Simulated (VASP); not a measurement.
# GaAs (F-43m) in VASP: notebook

The runs below take GaAs through G0W0 quasiparticle levels, with PBE.

Program: VASP 6.6.1. These are calculated values, not measurements. Logs are shortened: lines on timing, memory, paths and dates and some standing lists are left out, and cuts for length are marked.

## 1. The cell of the first run

It takes space group F-43m (No. 216, cubic). The conventional cell has a = 5.654 Å, b = 5.654 Å, c = 5.654 Å, α = 90.00°, β = 90.00°, γ = 90.00°. Within 3.2 Å of Ga (site symmetry -43m) lie 4 As at 2.45 Å. Within 3.2 Å of As (site symmetry -43m) lie 4 Ga at 2.45 Å.

## 2. G0W0 quasiparticle levels, PBE

Contents of POSCAR:

```
GaAs
1.0
    0.0000000000      2.8270000000      2.8270000000
    2.8270000000      0.0000000000      2.8270000000
    2.8270000000      2.8270000000      0.0000000000
Ga As
1 1
Direct
    0.0000000000      0.0000000000      0.0000000000
    0.2500000000      0.2500000000      0.2500000000
```

Contents of INCAR.step1:

```
SYSTEM = GaAs
PREC = Accurate ; ENCUT = 500
EDIFF = 1E-8 ; ISMEAR = 0
SIGMA = 0.01 ; LREAL = .False.
LASPH = .True. ; NELM = 100
ALGO = Normal ; LWAVE = .True.
LCHARG = .False. ; GGA = PE
```

Contents of INCAR.step2:

```
SYSTEM = GaAs
PREC = Accurate ; ENCUT = 500
EDIFF = 1E-8 ; ISMEAR = 0
SIGMA = 0.01 ; LREAL = .False.
LASPH = .True. ; NELM = 1
ALGO = Exact ; LWAVE = .True.
LCHARG = .False. ; GGA = PE
NBANDS = 1768 ; LOPTICS = .True.
ISTART = 1
```

Contents of INCAR.step3:

```
SYSTEM = GaAs
PREC = Accurate ; ENCUT = 500
EDIFF = 1E-8 ; ISMEAR = 0
SIGMA = 0.01 ; LREAL = .False.
LASPH = .True. ; ALGO = EVGW0
LWAVE = .False. ; LCHARG = .False.
GGA = PE ; NELMGW = 1
NBANDS = 1768 ; ENCUTGW = 200
NOMEGA = 48 ; PRECFOCK = Fast
ISTART = 1 ; NBANDSGW = 17
```

Contents of KPOINTS:

```
regular mesh
0
Gamma
  2 2 2
  0 0 0
```

Potentials or basis: VASP PAW PBE potentials, release 64 (Ga_d_GW, As_GW).

Started as:

```sh
> cat potpaw_PBE.64/Ga_d_GW/POTCAR potpaw_PBE.64/As_GW/POTCAR > POTCAR
> cp INCAR.step1 INCAR
> mpirun -np 1 vasp_std > vasp.out
> cp INCAR.step2 INCAR
> mpirun -np 1 vasp_std > vasp.out
> cp INCAR.step3 INCAR
> mpirun -np 1 vasp_std > vasp.out
```

OUTCAR:

```text
SYSTEM = GaAs
   PREC = Accurate
   ENCUT = 500
   EDIFF = 1E-8
   ISMEAR = 0
   LREAL = .False.
   LASPH = .True.
   GGA = PE
   NELMGW = 1
   ENCUTGW = 200
   PRECFOCK = Fast
   ISTART = 1

 ion  position               nearest neighbor table
   1  0.000  0.000  0.000-   2 2.45   2 2.45   2 2.45   2 2.45
   2  0.250  0.250  0.250-   1 2.45   1 2.45   1 2.45   1 2.45

  LATTYP: Found a face centered cubic cell.
 ALAT       =     5.6540000000

  Lattice vectors:

 A1 = (   0.0000000000,   2.8270000000,   2.8270000000)
 A2 = (   2.8270000000,   0.0000000000,   2.8270000000)
 A3 = (   2.8270000000,   2.8270000000,   0.0000000000)

Analysis of symmetry for initial positions (statically):
=====================================================================
 Subroutine PRICEL returns:
 Original cell was already a primitive cell.

 Routine SETGRP: Setting up the symmetry group for a
 face centered cubic supercell.

 Subroutine GETGRP returns: Found 24 space group operations
 (whereof 24 operations were pure point group operations)
 out of a pool of 48 trial point group operations.

The static configuration has the point symmetry T_d .

Analysis of symmetry for dynamics (positions and initial velocities):
=====================================================================
 Subroutine PRICEL returns:
 Original cell was already a primitive cell.

 Routine SETGRP: Setting up the symmetry group for a
 face centered cubic supercell.

 Subroutine GETGRP returns: Found 24 space group operations
 (whereof 24 operations were pure point group operations)
 out of a pool of 48 trial point group operations.

The dynamic configuration has the point symmetry T_d .

 Subroutine INISYM returns: Found 24 space group operations
 (whereof 24 operations are pure point group operations),
 and found     1 'primitive' translations

----------------------------------------------------------------------------------------

                                     Primitive cell

  volume of cell :      45.1864

  direct lattice vectors                    reciprocal lattice vectors
     0.000000000  2.827000000  2.827000000    -0.176865936  0.176865936  0.176865936
     2.827000000  0.000000000  2.827000000     0.176865936 -0.176865936  0.176865936
     2.827000000  2.827000000  0.000000000     0.176865936  0.176865936 -0.176865936

  length of vectors
     3.997981741  3.997981741  3.997981741     0.306340787  0.306340787  0.306340787

  position of ions in fractional coordinates (direct lattice)
     0.000000000  0.000000000  0.000000000
     0.250000000  0.250000000  0.250000000

  ion indices of the primitive-cell ions
   primitive index   ion index
                 1           1
                 2           2

----------------------------------------------------------------------------------------

 KPOINTS: regular mesh

Automatic generation of k-mesh.
 Grid dimensions read from file:
 generate k-points for:    2    2    2

 Generating k-lattice:

  Cartesian coordinates                     Fractional coordinates (reciprocal lattice)
    -0.088432968  0.088432968  0.088432968     0.500000000  0.000000000  0.000000000
     0.088432968 -0.088432968  0.088432968     0.000000000  0.500000000  0.000000000
     0.088432968  0.088432968 -0.088432968     0.000000000  0.000000000  0.500000000

  Length of vectors
     0.153170393  0.153170393  0.153170393

  Shift w.r.t. Gamma in fractional coordinates (k-lattice)
     0.000000000  0.000000000  0.000000000

 Subroutine IBZKPT returns following result:
 ===========================================

 Found      3 irreducible k-points:

 Following reciprocal coordinates:
            Coordinates               Weight
  0.000000  0.000000  0.000000      1.000000
  0.500000  0.000000  0.000000      4.000000
  0.500000  0.500000  0.000000      3.000000
   k-points           NKPTS =      3   k-points in BZ     NKDIM =      8   number of bands    NBANDS=   1768
   number of dos      NEDOS =    301   number of ions     NIONS =      2
   total plane-waves  NPLWV =  27000
   dimension x,y,z NGX =    30 NGY =   30 NGZ =   30
   dimension x,y,z NGXF=    60 NGYF=   60 NGZF=   60
   ions per type =               1   1
   NGX,Y,Z   is equivalent  to a cutoff of  12.47, 12.47, 12.47 a.u.
   NGXF,Y,Z  is equivalent  to a cutoff of  24.95, 24.95, 24.95 a.u.
 SYSTEM =  GaAs
   PREC   = accura    normal or accurate (medium, high low for compatibility)
   ISTART =      1    job   : 0-new  1-cont  2-samecut
   ICHARG =      0    charge: 1-file 2-atom 10-const
   ISPIN  =      1    spin polarized calculation?
   LNONCOLLINEAR =      F non collinear calculations
   LSORBIT =      F    spin-orbit coupling
   LASPH  =      T    aspherical Exc in radial PAW
   ENCUT  =  500.0 eV  36.75 Ry    6.06 a.u.   7.29  7.29  7.29*2*pi/ulx,y,z
   NELM   =     60;   NELMIN=  2; NELMDL=  0     # of ELM steps
   EDIFF  = 0.1E-07   stopping-criterion for ELM
   LREAL  =      F    real-space projection
   EDIFFG = 0.1E-06   stopping-criterion for IOM
   NSW    =      0    number of steps for IOM
   IBRION =     -1    ionic relax: 0-MD 1-quasi-New 2-CG
   NFREE  =      0    steps in history (QN), initial steepest desc. (CG)
   ISIF   =      0    stress and relaxation
   ISYM   =      3    0-nonsym 1-usesym 2-fastsym
   POTIM  = 0.5000    time-step for ionic-motion
   TEBEG  =    0.0;   TEEND  =   0.0 temperature during run
   PSTRESS=    0.0 pullay stress
   NELECT =      18.0000    total number of electrons
   NUPDOWN=      -1.0000    fix difference up-down
   EMIN   =  10.00;   EMAX   =-10.00  energy-range for DOS
   EFERMI =   0.00;   METHOD = LEGACY
   ISMEAR =     0;   SIGMA  =   0.01  broadening in eV -4-tet -1-fermi 0-gaus
   EFERMI_NEDOS =   21; number of points for ismear=-14 and -15
   IALGO  =     38    algorithm
   IMIX   =      4    mixing-type and parameters
     AMIX     =   0.40;   BMIX     =  1.00
     AMIX_MAG =   1.60;   BMIX_MAG =  1.00
  volume/ion in A,a.u.               =      22.59       152.47
  Fermi-wavevector in a.u.,A,eV,Ry     =   1.204564  2.276296 19.741704  1.450974
  Thomas-Fermi vector in A             =   2.340285
   LORBIT       =      0    0 simple, 1 ext, 2 COOP (PROOUT), +10 PAW based schemes
   GGA     = PE    functional components
   LHFCALC =     T    Hartree Fock is set to
   PRECFOCK=fast      Normal, Fast or Accurate (Low or Medium for compatibility)
   ENCUT4O =  -1.0   cutoff for four orbital integrals eV
   NKREDX  =     1    reduce k-point grid by
   NKREDY  =     1    reduce k-point grid by
   NKREDZ  =     1    reduce k-point grid by
   AEXX    =    1.0000 exact exchange contribution
   HFSCREEN=    0.0000 screening length (either q_TF or 0.3 A-1)
   HFSCREENC=   0.0000 screening length for correlation (either q_TF or 0.3 A-1)
   ENCUTFOCK=  -1.0 apply spherical cutoff to Coloumb kernel
   IVDW    =     0    specifies the selected vdW correction
   LEPSILON=     F    determine dielectric tensor
   LRPA    =     F    only Hartree local field effects (RPA)
   LRPAFORCE           =     F    calculate RPA forces
   ENCUTGW             = 200.0    cutoff for response function in eV
   ENCUTGWSOFT         = 160.0    soft cutoff for Coulomb kernel in GW response function in eV
   ENCUTLF             =  -1.0    cutoff for local field effects
   NELMGW              =     1    number of iterations in solving QP/BSE equation
   NELMHF              =     1    number of iterations in the inner HF iteration
   NKREDLFX            =     1    NKREDLFY  =   1   NKREDLFZ  =   1
 non-spin polarized calculation
 Gauss-broadening in eV      SIGMA  =   0.01
  energy-cutoff  :      500.00
  volume of cell :       45.19
 maximum number of plane-waves:      1162
 NGX is ok and might be reduce to    30
  NGX = 16; NGY = 16; NGZ = 16
   NGX = 15   NGY = 15   NGZ = 15
 maximum number of plane-waves:       302

 QP shifts <psi_nk| G(iteration)W_0 |psi_nk>: iteration 1
 for sc-GW calculations column KS-energies equals QP-energies in previous step
 and V_xc(KS)=  KS-energies - (<T + V_ion + V_H > + <T+V_H+V_ion>^1  + <V_x>^1)

 k-point   1 :       0.0000    0.0000    0.0000
  band No.  KS-energies  QP-energies   sigma(KS)   V_xc(KS)     V^pw_x(r,r')   Z            occupation Imag(sigma)

      1     -10.9831     -13.1275     -24.7789     -21.7209     -35.1174       0.7013       2.0000       0.3769
      2     -10.9831     -13.1275     -24.7789     -21.7209     -35.1174       0.7013       2.0000       0.3769
      3     -10.9831     -13.1275     -24.7789     -21.7209     -35.1174       0.7013       2.0000       0.3769
      4     -10.9140     -13.0669     -24.8742     -21.8066     -35.1690       0.7018       2.0000       0.3509
      5     -10.9140     -13.0669     -24.8742     -21.8066     -35.1690       0.7018       2.0000       0.3509
      6      -8.5475      -9.1398     -11.9682     -11.1117     -17.9481       0.6916       2.0000       1.0192
      7       4.1959       3.4632     -12.8378     -11.9140     -14.9069       0.7932       2.0000       0.1168
      8       4.1959       3.4632     -12.8378     -11.9140     -14.9069       0.7932       2.0000       0.1168
      9       4.1959       3.4632     -12.8378     -11.9140     -14.9069       0.7932       2.0000       0.1168
     10       4.6378       4.9250     -11.1200     -11.4843      -5.9226       0.7884       0.0000      -0.0849
     11       7.6902       7.5065     -10.1759      -9.9463      -5.0273       0.8001       0.0000      -0.1357
     12       7.6902       7.5065     -10.1759      -9.9463      -5.0273       0.8001       0.0000      -0.1357
     13       7.6902       7.5065     -10.1759      -9.9463      -5.0273       0.8001       0.0000      -0.1357
     14      11.7577      11.2303      -8.0591      -7.4014      -2.2526       0.8020       0.0000      -0.3343
     15      14.0974      13.9658      -9.9660      -9.7986      -4.4357       0.7862       0.0000      -0.2327
     16      14.0974      13.9658      -9.9660      -9.7986      -4.4357       0.7862       0.0000      -0.2327
     17      15.5652      15.0716      -8.0400      -7.4368      -2.0191       0.8182       0.0000      -0.5662

 k-point   2 :       0.5000    0.0000    0.0000
  band No.  KS-energies  QP-energies   sigma(KS)   V_xc(KS)     V^pw_x(r,r')   Z            occupation Imag(sigma)

      1     -11.0478     -13.1597     -24.4272     -21.4302     -34.6806       0.7047       2.0000       0.4144
      2     -10.9653     -13.1160     -24.8065     -21.7500     -35.1435       0.7036       2.0000       0.3733
      3     -10.9653     -13.1160     -24.8065     -21.7500     -35.1435       0.7036       2.0000       0.3733
      4     -10.9092     -13.0748     -24.8889     -21.8219     -35.1936       0.7061       2.0000       0.3495
      5     -10.9092     -13.0748     -24.8889     -21.8219     -35.1936       0.7061       2.0000       0.3495
      6      -6.7417      -7.4772     -13.0757     -12.0581     -18.4536       0.7228       2.0000       0.7913
      7      -2.5937      -3.4934     -11.4946     -10.3702     -14.4268       0.8001       2.0000       0.3617
      8       3.0037       2.2609     -12.3602     -11.4178     -14.5086       0.7881       2.0000       0.1444
      9       3.0037       2.2609     -12.3602     -11.4178     -14.5086       0.7881       2.0000       0.1444
     10       5.0657       5.0575     -10.3135     -10.3031      -5.3624       0.7940       0.0000      -0.0859
     11       8.6227       8.3965      -9.8449      -9.5668      -4.6680       0.8135       0.0000      -0.1835
     12       8.6227       8.3965      -9.8449      -9.5668      -4.6680       0.8135       0.0000      -0.1835
     13      11.8871      11.2717      -7.9970      -7.2159      -2.3205       0.7879       0.0000      -0.3121
     14      14.6738      14.5141      -9.6866      -9.5019      -3.7206       0.8639       0.0000      -0.4730
     15      15.9055      15.7580      -9.7012      -9.5148      -3.5719       0.7915       0.0000      -0.4424
     16      15.9055      15.7580      -9.7012      -9.5148      -3.5719       0.7915       0.0000      -0.4424
     17      16.5496      16.5003     -10.2428     -10.1797      -3.6863       0.7808       0.0000      -0.4713

 k-point   3 :       0.5000    0.5000    0.0000
  band No.  KS-energies  QP-energies   sigma(KS)   V_xc(KS)     V^pw_x(r,r')   Z            occupation Imag(sigma)

      1     -11.0780     -13.1721     -24.3835     -21.3984     -34.6397       0.7015       2.0000       0.4167
      2     -10.9385     -13.0832     -24.7894     -21.7333     -35.0647       0.7018       2.0000       0.3539
      3     -10.9356     -13.1005     -24.8905     -21.8217     -35.2430       0.7055       2.0000       0.3684
      4     -10.9356     -13.1005     -24.8905     -21.8217     -35.2430       0.7055       2.0000       0.3684
      5     -10.9016     -13.0673     -24.8973     -21.8327     -35.1994       0.7067       2.0000       0.3475
      6      -5.9534      -6.7170     -13.3184     -12.3012     -18.3976       0.7507       2.0000       0.7759
      7      -2.8134      -3.6209     -11.9679     -10.8977     -15.0830       0.7546       2.0000       0.3171
      8       1.4271       0.6627     -11.7090     -10.7322     -14.0396       0.7826       2.0000       0.1895
      9       1.4271       0.6627     -11.7090     -10.7322     -14.0396       0.7826       2.0000       0.1895
     10       5.4952       5.0798      -8.9096      -8.3922      -4.1214       0.8027       0.0000      -0.1021
     11       5.7272       5.4744      -9.6121      -9.2956      -4.8031       0.7989       0.0000      -0.0938
     12      14.2214      14.3184     -10.9003     -11.0229      -4.4800       0.7909       0.0000      -0.5109
     13      14.2214      14.3184     -10.9003     -11.0229      -4.4800       0.7909       0.0000      -0.5109
     14      15.2658      15.2446     -10.1494     -10.1238      -4.0677       0.8273       0.0000      -0.4661
     15      17.3482      17.2861     -10.2267     -10.1466      -3.5913       0.7753       0.0000      -0.5164
     16      17.4167      17.2035      -9.7784      -9.5061      -3.5826       0.7828       0.0000      -0.3867
     17      17.4407      17.1724     -10.1804      -9.8461      -4.2570       0.8026       0.0000      -0.3924
```

Run time: 1.9 min. Hardware: 1 thread of Intel Xeon Platinum 8488C (Sapphire Rapids), shared host; peak memory 0.54 GiB.

What came out:

```
Quasiparticle gap                                   : 1.46 eV
Least direct quasiparticle gap                      : 1.46 eV
Band gap of the starting levels on the mesh         : 0.44 eV
Least direct gap of the starting levels on the mesh : 0.44 eV
```

Caveat: the k points lie up to 0.96 Å⁻¹ apart, too coarse for converged energies, forces and pressures; screening cutoff and mesh are small and nothing is extrapolated, so the quasiparticle values aren't converged.

(Continued in part 2 of 2.)

A closer look at the VASP input:

The output of one of the VASP runs behind these results (GaAs, GW on PBE, 2×2×2 mesh) holds a warning:

```
Automatic setting of frequency mesh for GW failed. Frequency mesh
properly not suitable for determining QP energies. Consider
increasing number of kpoints.
```

The frequency grid, with NOMEGA = 48 and OMEGAMAX left to VASP, is too coarse for a Kohn–Sham gap of 0.44 eV. The warning speaks of k-points, but it appears when OMEGAMAX/NOMEGA is more than about half the Kohn–Sham gap, and a denser frequency grid ends it on the same k mesh.

So the calculation was run again with these lines in the INCAR, and nothing else changed:

```
NOMEGA = 160
OMEGAMAX = 30
```

The warning no longer appears. A third run, with NOMEGA = 256, tests whether that is enough.

|  | first run | second run | third run |
| --- | --- | --- | --- |
| quasiparticle gap (eV) | 1.46 | 1.42 | 1.41 |

Here the coarse grid did little harm: the three gaps lie within 0.05 eV. That could only be known by checking. The k mesh, the bands and the response cutoff are unchanged, so this says nothing about their convergence.

All runs used VASP 6.6.1, the later ones in a build with local bug fixes that don't change this comparison. The second took 187 s on one core of an Intel Xeon Platinum 8375C, on a shared host.
